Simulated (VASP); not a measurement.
# GW on HfS2: a test of the settings, part 2 of 3

Aim: test the GW correction to the gap of HfS2. The starting structure is a cell with measured lattice constants from the literature and the atomic positions of a computed structure of the Materials Project. Cell and atoms stay as given.

VASP 6.6.1.

Results so far: G0W0 (response cutoff 100 eV, 4×4×2 mesh) 2.27 eV; G0W0 (response cutoff 160 eV, 4×4×2 mesh) 2.36 eV.

### Step 4. G0W0 (response cutoff 240 eV, 4×4×2 mesh)

Level of this step: G0W0 on LDA; plane waves and PAW (Hf_sv_GW, S_GW) (VASP).

It reads the orbitals and their derivatives (WAVECAR and WAVEDER) of a run with the empty bands, which follows a ground-state run; neither is shown.

INCAR

```
SYSTEM = HfS2
PREC = Accurate
ENCUT = 330
ISMEAR = 0
SIGMA = 0.01
LREAL = .FALSE.
GGA = CA
NBANDS = 564
ALGO = EVGW0
NELMGW = 1
ENCUTGW = 240
NOMEGA = 40
PRECFOCK = Fast
NBANDSGW = 20
LWAVE = .FALSE.
LCHARG = .FALSE.
```

POSCAR

```
HfS2
1.0
    3.6349998516      0.0000000000      0.0000000000
   -1.8174999258      3.1480022142      0.0000000000
    0.0000000000      0.0000000000      5.8370000000
Hf S
1 2
Direct
    0.0000000000      0.0000000000      0.0000000000
    0.3333333333      0.6666666667      0.2360479500
    0.6666666667      0.3333333333      0.7639520500
```

KPOINTS

```
Automatic mesh
0
Gamma
4 4 2
0 0 0
```

Potentials, in the order of the species: Hf_sv_GW and S_GW (LDA family, release 64).

On the command line:

```console
> mpirun -np 4 vasp_std
```

The log of the run:

```text
[banner, memory and clock lines left out]
running    4 mpi-ranks, on    1 nodes
[...]
|                                                                             |
|           W    W    AA    RRRRR   N    N  II  N    N   GGGG   !!!           |
|           W    W   A  A   R    R  NN   N  II  NN   N  G    G  !!!           |
|           W    W  A    A  R    R  N N  N  II  N N  N  G       !!!           |
|           W WW W  AAAAAA  RRRRR   N  N N  II  N  N N  G  GGG   !            |
|           WW  WW  A    A  R   R   N   NN  II  N   NN  G    G                |
|           W    W  A    A  R    R  N    N  II  N    N   GGGG   !!!           |
|                                                                             |
|     The default for ENCUTGWSOFT is different in this version of VASP.       |
|     please manually set ENCUTGWSOFT =240 in the INCAR file.                 |
|                                                                             |

 LDA part: xc-table for (Slater(with rela. corr.)+CA(PZ))
[...]
total number of BLAS operations       6845.54 Gflops
NQ=   4    0.2500    0.2500    0.0000,
|.........|.........|.........|.........|.........|.........|.........|.........
 performed       3769000 updates of chi_q(r,r)
 total number of BLAS operations       9730.54 Gflops
NQ=   5    0.0000    0.0000    0.5000,
|.........|.........|.........|.........|.........|.........|.........|.........
 performed       4373000 updates of chi_q(r,r)
 total number of BLAS operations      11345.95 Gflops
NQ=   6    0.2500   -0.0000    0.5000,
|.........|.........|.........|.........|.........|.........|.........|.........
 performed       5518000 updates of chi_q(r,r)
 total number of BLAS operations      14324.26 Gflops
NQ=   7    0.5000   -0.0000    0.5000,
|.........|.........|.........|.........|.........|.........|.........|.........
 performed       6393000 updates of chi_q(r,r)
 total number of BLAS operations      16457.52 Gflops
NQ=   8    0.2500    0.2500    0.5000,
|.........|.........|.........|.........|.........|.........|.........|.........
 performed       7538000 updates of chi_q(r,r)
 total number of BLAS operations      19332.24 Gflops
 resolving degeneracies of screened two electron integrals

 calculate QP shifts <psi_nk| G(iteration)W_0 |psi_nk>: iteration 1
 entering main loop
[key lines of the parts left out:]
E-fermi :   4.9428
```

The job ended after 5.7 min (4 MPI ranks of AMD EPYC 7R43, shared host; peak memory 1.9 GiB; 21 min of CPU time).

Parts of OUTCAR (step 4):

```text
 QP shifts <psi_nk| G(iteration)W_0 |psi_nk>: iteration 1
 for sc-GW calculations column KS-energies equals QP-energies in previous step
 and V_xc(KS)=  KS-energies - (<T + V_ion + V_H > + <T+V_H+V_ion>^1  + <V_x>^1)
 k-point   1 :       0.0000    0.0000    0.0000
  band No.  KS-energies  QP-energies   sigma(KS)   V_xc(KS)     V^pw_x(r,r')   Z            occupation Imag(sigma)
    ...
      9       1.3022       0.5399     -14.5805     -13.5758     -16.7407       0.7587       2.0000       0.4812
     10       4.3052       3.4910     -14.9120     -13.8502     -16.1758       0.7669       2.0000       0.2927
     11       4.3052       3.4910     -14.9120     -13.8502     -16.1758       0.7669       2.0000       0.2927
     12       4.4345       3.6538     -14.5280     -13.5056     -15.7596       0.7635       2.0000       0.2993
     13       6.1386       6.9480     -12.3351     -13.3718      -7.7966       0.7807       0.0000      -0.3797
     14       6.1386       6.9480     -12.3351     -13.3718      -7.7966       0.7807       0.0000      -0.3797
     15       7.0213       7.7712     -11.9260     -12.8938      -7.1161       0.7748       0.0000      -0.4521
     16       9.8614      10.3027      -9.5994     -10.1490      -4.9980       0.8028       0.0000      -0.3993
    ...

[... 1 part as in an earlier step ...]

[... 2 further parts left out ...]
[key lines of the parts left out:]
E-fermi :   4.9428
```

G0W0 (response cutoff 240 eV, 4×4×2 mesh): the quasiparticle gap on this mesh is 2.409 eV, +1.392 eV from the LDA gap on the same points, with 564 bands.

### Step 5. GW0 with iterated eigenvalues (response cutoff 160 eV, 4×4×2 mesh)

It reads the orbitals and their derivatives (WAVECAR and WAVEDER) of a run with the empty bands, which follows a ground-state run; neither is shown.

Changes to INCAR since step 4:

```diff
@@ -7,6 +7,6 @@
 GGA = CA
-NBANDS = 564
+NBANDS = 308
 ALGO = EVGW0
-NELMGW = 1
-ENCUTGW = 240
+NELMGW = 4
+ENCUTGW = 160
 NOMEGA = 40
```

POSCAR is that of step 4.

KPOINTS is that of step 4.

On the command line:

```console
> mpirun -np 4 vasp_std
```

The log of the run:

```text
[banner, memory and clock lines left out]
running    4 mpi-ranks, on    1 nodes
[...]
[... a notice as in an earlier step ...]

 LDA part: xc-table for (Slater(with rela. corr.)+CA(PZ))
 , standard interpolation
 found WAVECAR, reading the header
 POSCAR, INCAR and KPOINTS ok, starting setup
[...]
reading WAVECAR
 the WAVECAR file was read successfully
 initial charge from wavefunction
 available memory per node:    185.31 GB, setting MAXMEM to    189759

 The Fermi energy was updated, please check that it is located mid-gap
 values below the HOMO (VB) or above the LUMO (CB) will cause erroneous energies
 E-fermi :   4.9428

 calculate exact exchange contribution
 the WAVEDER file was read successfully
 [... a notice as in an earlier step ...]

energies w=
    0.000    0.000    1.115    0.000    2.223    0.000    3.319    0.000
    4.397    0.000    5.454    0.000    6.488    0.000    7.498    0.000
    8.486    0.000    9.455    0.000   10.406    0.000   11.344    0.000
[...]
total number of BLAS operations       1076.61 Gflops
NQ=   4    0.2500    0.2500    0.0000,
|.........|.........|.........|.........|.........|.........|.........|.........
 performed       2040000 updates of chi_q(r,r)
 total number of BLAS operations       1542.21 Gflops
NQ=   5    0.0000    0.0000    0.5000,
|.........|.........|.........|.........|.........|.........|.........|.........
 performed       2365000 updates of chi_q(r,r)
 total number of BLAS operations       1776.85 Gflops
NQ=   6    0.2500   -0.0000    0.5000,
|.........|.........|.........|.........|.........|.........|.........|.........
 performed       2986000 updates of chi_q(r,r)
 total number of BLAS operations       2260.90 Gflops
NQ=   7    0.5000   -0.0000    0.5000,
|.........|.........|.........|.........|.........|.........|.........|.........
 performed       3459000 updates of chi_q(r,r)
 total number of BLAS operations       2601.99 Gflops
NQ=   8    0.2500    0.2500    0.5000,
|.........|.........|.........|.........|.........|.........|.........|.........
 performed       4080000 updates of chi_q(r,r)
 total number of BLAS operations       3073.70 Gflops
 resolving degeneracies of screened two electron integrals

 calculate QP shifts <psi_nk| G(iteration)W_0 |psi_nk>: iteration 4
 entering main loop
```

It took 6.3 min on 4 MPI ranks; peak memory 0.93 GiB; 25 min of CPU time.

Parts of OUTCAR (step 5):

```text
 QP shifts <psi_nk| G(iteration)W_0 |psi_nk>: iteration 2
 k-point   1 :       0.0000    0.0000    0.0000
  band No. old QP-enery  QP-energies   sigma(KS)   T+V_ion+V_H  V^pw_x(r,r')   Z            occupation Imag(sigma)
    ...
      9       0.6537       0.5283     -14.3888      14.8780     -16.7407       0.7622       2.0000       0.4839
     10       3.6325       3.5258     -14.6613      18.1555     -16.1758       0.7714       2.0000       0.3025
     11       3.6325       3.5258     -14.6613      18.1555     -16.1758       0.7714       2.0000       0.3025
     12       3.7880       3.6851     -14.2860      17.9401     -15.7596       0.7685       2.0000       0.3094
     13       7.0392       7.1591     -12.3182      19.5104      -7.7966       0.7836       0.0000      -0.4026
     14       7.0392       7.1591     -12.3182      19.5104      -7.7966       0.7836       0.0000      -0.4026
     15       7.8627       7.9850     -11.8952      19.9151      -7.1161       0.7780       0.0000      -0.4729
     16      10.3911      10.4646      -9.5280      20.0105      -4.9980       0.8040       0.0000      -0.3977
    ...

 QP shifts <psi_nk| G(iteration)W_0 |psi_nk>: iteration 3
 k-point   1 :       0.0000    0.0000    0.0000
  band No. old QP-enery  QP-energies   sigma(KS)   T+V_ion+V_H  V^pw_x(r,r')   Z            occupation Imag(sigma)
    ...
      9       0.5283       0.5039     -14.3817      14.8780     -16.7407       0.7626       2.0000       0.4848
     10       3.5258       3.5063     -14.6549      18.1555     -16.1758       0.7720       2.0000       0.3031
     11       3.5258       3.5063     -14.6549      18.1555     -16.1758       0.7720       2.0000       0.3031
     12       3.6851       3.6663     -14.2795      17.9401     -15.7596       0.7689       2.0000       0.3100
     13       7.1591       7.1739     -12.3324      19.5104      -7.7966       0.7839       0.0000      -0.4046
     14       7.1591       7.1739     -12.3324      19.5104      -7.7966       0.7839       0.0000      -0.4046
     15       7.9850       8.0010     -11.9095      19.9151      -7.1161       0.7782       0.0000      -0.4749
     16      10.4646      10.4729      -9.5355      20.0105      -4.9980       0.8038       0.0000      -0.3977
    ...

 QP shifts <psi_nk| G(iteration)W_0 |psi_nk>: iteration 4
 k-point   1 :       0.0000    0.0000    0.0000
  band No. old QP-enery  QP-energies   sigma(KS)   T+V_ion+V_H  V^pw_x(r,r')   Z            occupation Imag(sigma)
    ...
      9       0.5039       0.4989     -14.3806      14.8780     -16.7407       0.7627       2.0000       0.4851
     10       3.5063       3.5024     -14.6542      18.1555     -16.1758       0.7720       2.0000       0.3032
     11       3.5063       3.5024     -14.6542      18.1555     -16.1758       0.7720       2.0000       0.3032
     12       3.6663       3.6625     -14.2788      17.9401     -15.7596       0.7691       2.0000       0.3101
     13       7.1739       7.1753     -12.3347      19.5104      -7.7966       0.7839       0.0000      -0.4049
     14       7.1739       7.1753     -12.3347      19.5104      -7.7966       0.7839       0.0000      -0.4049
     15       8.0010       8.0027     -11.9119      19.9151      -7.1161       0.7782       0.0000      -0.4752
     16      10.4729      10.4736      -9.5367      20.0105      -4.9980       0.8038       0.0000      -0.3977
    ...

[... 3 parts as in an earlier step ...]

[... 1 further part left out ...]
[key lines of the parts left out:]
E-fermi :   4.9428
```

GW0 with iterated eigenvalues (response cutoff 160 eV, 4×4×2 mesh): the quasiparticle gap on this mesh is 2.582 eV, +1.565 eV from the LDA gap on the same points, with 308 bands.

### Step 6. G0W0 (response cutoff 100 eV, 5×5×3 mesh)

It reads the orbitals and their derivatives (WAVECAR and WAVEDER) of a run with the empty bands, which follows a ground-state run; neither is shown.

Changes to INCAR since step 5:

```diff
@@ -7,6 +7,6 @@
 GGA = CA
-NBANDS = 308
+NBANDS = 152
 ALGO = EVGW0
-NELMGW = 4
-ENCUTGW = 160
+NELMGW = 1
+ENCUTGW = 100
 NOMEGA = 40
```

POSCAR is that of step 5.

KPOINTS

```
Automatic mesh
0
Gamma
5 5 3
0 0 0
```

On the command line:

```console
> mpirun -np 4 vasp_std
```

The log of the run:

```text
[banner, memory and clock lines left out]
running    4 mpi-ranks, on    1 nodes
[...]
[... a notice as in an earlier step ...]

 LDA part: xc-table for (Slater(with rela. corr.)+CA(PZ))
 , standard interpolation
 found WAVECAR, reading the header
 POSCAR, INCAR and KPOINTS ok, starting setup
[...]
reading WAVECAR
 the WAVECAR file was read successfully
 initial charge from wavefunction
 available memory per node:    182.25 GB, setting MAXMEM to    186625

 The Fermi energy was updated, please check that it is located mid-gap
 values below the HOMO (VB) or above the LUMO (CB) will cause erroneous energies
 E-fermi :   4.9803

 calculate exact exchange contribution
 the WAVEDER file was read successfully
 [... a notice as in an earlier step ...]

energies w=
    0.000    0.000    1.115    0.000    2.222    0.000    3.317    0.000
    4.395    0.000    5.451    0.000    6.484    0.000    7.494    0.000
    8.482    0.000    9.450    0.000   10.401    0.000   11.338    0.000
[...]
total number of BLAS operations        702.37 Gflops
NQ=   8    0.0000    0.2000    0.3333,
|.........|.........|.........|.........|.........|.........|.........|.........
 performed       4525000 updates of chi_q(r,r)
 total number of BLAS operations        815.16 Gflops
NQ=   9    0.4000    0.0000    0.3333,
|.........|.........|.........|.........|.........|.........|.........|.........
 performed       5160000 updates of chi_q(r,r)
 total number of BLAS operations        934.08 Gflops
NQ=  10    0.0000    0.4000    0.3333,
|.........|.........|.........|.........|.........|.........|.........|.........
 performed       5795000 updates of chi_q(r,r)
 total number of BLAS operations       1053.01 Gflops
NQ=  11    0.2000    0.2000    0.3333,
|.........|.........|.........|.........|.........|.........|.........|.........
 performed       6503000 updates of chi_q(r,r)
 total number of BLAS operations       1187.33 Gflops
NQ=  12    0.4000    0.2000    0.3333,
|.........|.........|.........|.........|.........|.........|.........|.........
 performed       7211000 updates of chi_q(r,r)
 total number of BLAS operations       1319.92 Gflops
 resolving degeneracies of screened two electron integrals

 calculate QP shifts <psi_nk| G(iteration)W_0 |psi_nk>: iteration 1
 entering main loop
```

Run time: 2.2 min. Hardware: 4 MPI ranks; peak memory 0.75 GiB; 8.5 min of CPU time.

OUTCAR, selected parts (step 6):

```text
 QP shifts <psi_nk| G(iteration)W_0 |psi_nk>: iteration 1
 for sc-GW calculations column KS-energies equals QP-energies in previous step
 and V_xc(KS)=  KS-energies - (<T + V_ion + V_H > + <T+V_H+V_ion>^1  + <V_x>^1)
 k-point   1 :       0.0000    0.0000    0.0000
  band No.  KS-energies  QP-energies   sigma(KS)   V_xc(KS)     V^pw_x(r,r')   Z            occupation Imag(sigma)
    ...
      9       1.2979       0.8527     -14.1581     -13.5732     -16.7035       0.7611       2.0000       0.4873
     10       4.2915       3.8791     -14.3830     -13.8480     -16.0214       0.7709       2.0000       0.2755
     11       4.2915       3.8791     -14.3830     -13.8480     -16.0214       0.7709       2.0000       0.2755
     12       4.4236       4.0074     -14.0493     -13.5077     -15.7003       0.7685       2.0000       0.2910
     13       6.1498       7.2074     -12.0181     -13.3710      -7.8841       0.7817       0.0000      -0.3751
     14       6.1498       7.2074     -12.0181     -13.3710      -7.8841       0.7817       0.0000      -0.3751
     15       7.0332       8.0345     -11.6063     -12.8950      -7.2077       0.7770       0.0000      -0.4493
     16       9.8556      10.5496      -9.2887     -10.1485      -5.0667       0.8072       0.0000      -0.3900
    ...

[... 1 part as in an earlier step ...]

[... 2 further parts left out ...]
[key lines of the parts left out:]
E-fermi :   4.9803
```

G0W0 (response cutoff 100 eV, 5×5×3 mesh): the quasiparticle gap on this mesh is 2.382 eV, +1.268 eV from the LDA gap on the same points, with 152 bands.

### Going back to the frequency grid

The log of the run of step 5 flags a fault:

```text
 -----------------------------------------------------------------------------
|                                                                             |
|           W    W    AA    RRRRR   N    N  II  N    N   GGGG   !!!           |
|           W    W   A  A   R    R  NN   N  II  NN   N  G    G  !!!           |
|           W    W  A    A  R    R  N N  N  II  N N  N  G       !!!           |
|           W WW W  AAAAAA  RRRRR   N  N N  II  N  N N  G  GGG   !            |
|           WW  WW  A    A  R   R   N   NN  II  N   NN  G    G                |
|           W    W  A    A  R    R  N    N  II  N    N   GGGG   !!!           |
|                                                                             |
|     Automatic setting of frequency mesh for GW failed. Frequency mesh       |
|     properly not suitable for determining QP energies. Consider             |
|     increasing number of kpoints.                                           |
|                                                                             |
 -----------------------------------------------------------------------------
```

With NOMEGA = 40 and the range left to VASP, the grid reaches 349 eV, and near 10 eV its points lie 0.95 eV apart. Its first step, 1.11 eV, is too large beside a starting gap of 1.02 eV. The warning suggests more k points, but the grid itself can be refined on the same mesh. Unless CSHIFT is set, fewer frequencies also mean a wider broadening of the response, and a wide broadening shifts the quasiparticle levels.

The cure is more frequencies, with the end of the grid's dense part (OMEGAMAX) set by hand. CSHIFT is fixed as well, or the broadening would change with every grid. After a fresh ground state and empty bands, the GW step runs with these changes:

```diff
-NOMEGA = 40
+NOMEGA = 384
+MAXMEM = 1400
+OMEGAMAX = 30
+CSHIFT = 0.2
```

MAXMEM only caps each rank's memory. Started by `mpirun -np 7 vasp_std`, it gives these band edges in OUTCAR:

```text
 k-point   1 :       0.0000    0.0000    0.0000
  band No. old QP-enery  QP-energies   sigma(KS)   T+V_ion+V_H  V^pw_x(r,r')   Z            occupation Imag(sigma)
    ...
     12       3.8283       3.8244     -14.1171      17.9401     -15.7596       0.7405       2.0000       0.0376
    ...
 k-point   7 :       0.5000    0.0000    0.5000
  band No. old QP-enery  QP-energies   sigma(KS)   T+V_ion+V_H  V^pw_x(r,r')   Z            occupation Imag(sigma)
    ...
     13       6.0584       6.0596     -11.8387      17.8988      -7.6374       0.7576       0.0000      -0.0474
```

One finer run alone wouldn't show convergence, so it is part of a series:

| run | NOMEGA | OMEGAMAX (eV) | CSHIFT (eV) | spacing near 10 eV (eV) | grid warning | gap (eV) | wall time |
| --- | --- | --- | --- | --- | --- | --- | --- |
| first run | 40 | default | default | 0.95 | yes | 2.582 | 6.3 min |
| the same again | 40 | default | default | 0.95 | yes | 2.582 | 4 min |
| test | 192 | 30 | 0.4 | 0.31 | no | 2.266 | 5.9 min |
| test | 192 | 30 | 0.2 | 0.31 | no | 2.235 | 5.9 min |
| rerun | 384 | 30 | 0.2 | 0.15 | no | 2.235 | 9.3 min |
| test | 384 | 30 | 0.1 | 0.15 | no | 2.222 | 9.6 min |

Doubling the grid from 192 to 384 points moves the gap by under 1 meV, and the warning is gone. Halving the broadening from 0.4 to 0.2 eV moves it by 31 meV, and halving it again by 13 meV. That leaves about 0.03 eV of doubt from the frequency integration. The first run was on 4 MPI ranks of AMD EPYC 7R43 (Zen 3), shared host. The new runs used another build of VASP 6.6.1, on 7 MPI ranks of AMD EPYC (Zen 4) in a virtual machine, shared host.

Each of these GW runs was repeated in this way:

| run | first gap (eV) | rerun (eV) | change (eV) | direct gap (eV) | NOMEGA | last doubling (eV) | wall time, on various hosts |
| --- | --- | --- | --- | --- | --- | --- | --- |
| G0W0 on LDA, 152 bands, ENCUTGW 100 eV, 4×4×2 mesh | 2.269 | 1.949 | -0.320 | 3.166 → 2.811 | 40 → 384 | -0.002 | 41 s (4 ranks) → 30 s (8 ranks) |
| G0W0 on LDA, 308 bands, ENCUTGW 160 eV, 4×4×2 mesh | 2.360 | 2.040 | -0.320 | 3.251 → 2.896 | 40 → 384 | -0.002 | 95 s (4 ranks) → 3.6 min (7 ranks) |
| evGW0 on LDA, 308 bands, ENCUTGW 160 eV, 4×4×2 mesh (step 5) | 2.582 | 2.235 | -0.347 | 3.499 → 3.132 | 40 → 384 | 0.000 | 6.3 min (4 ranks) → 9.3 min (7 ranks) |
| G0W0 on LDA, 564 bands, ENCUTGW 240 eV, 4×4×2 mesh (step 4) | 2.409 | 2.083 | -0.326 | 3.294 → 2.933 | 40 → 384 | -0.001 | 5.7 min (4 ranks) → 6.1 min (12 ranks) |
| G0W0 on LDA, 152 bands, ENCUTGW 100 eV, 5×5×3 mesh (step 6) | 2.382 | 2.078 | -0.303 | 3.110 → 2.786 | 40 → 384 | +0.001 | 2.2 min (4 ranks) → 99 s (8 ranks) |

The coarse grids put every gap too high, by 0.30 to 0.35 eV. The reruns' values replace them. The error isn't the same in every run: differences between these gaps change by up to 0.04 eV, so comparisons between the runs should be read from the reruns too. Anything else that rests on VASP's first quasiparticle levels still carries the first grid's error. Convergence in the bands, the response cutoff and the k mesh is a separate matter, which this test doesn't settle.

(Continued in part 3 of 3.)

[Lines on the potential files, build, host, timing and source positions are cut from VASP's logs without a mark.]

[Logs are printed without paths, hosts, clocks, repeated set-up lines and the standing remarks that a program may print on its own settings, such as how far it seeks lower states.]

[Hosts, paths, dates, database ids (printed as entryN), source tags and the programs' standing remarks are cut or masked in the printed files.]
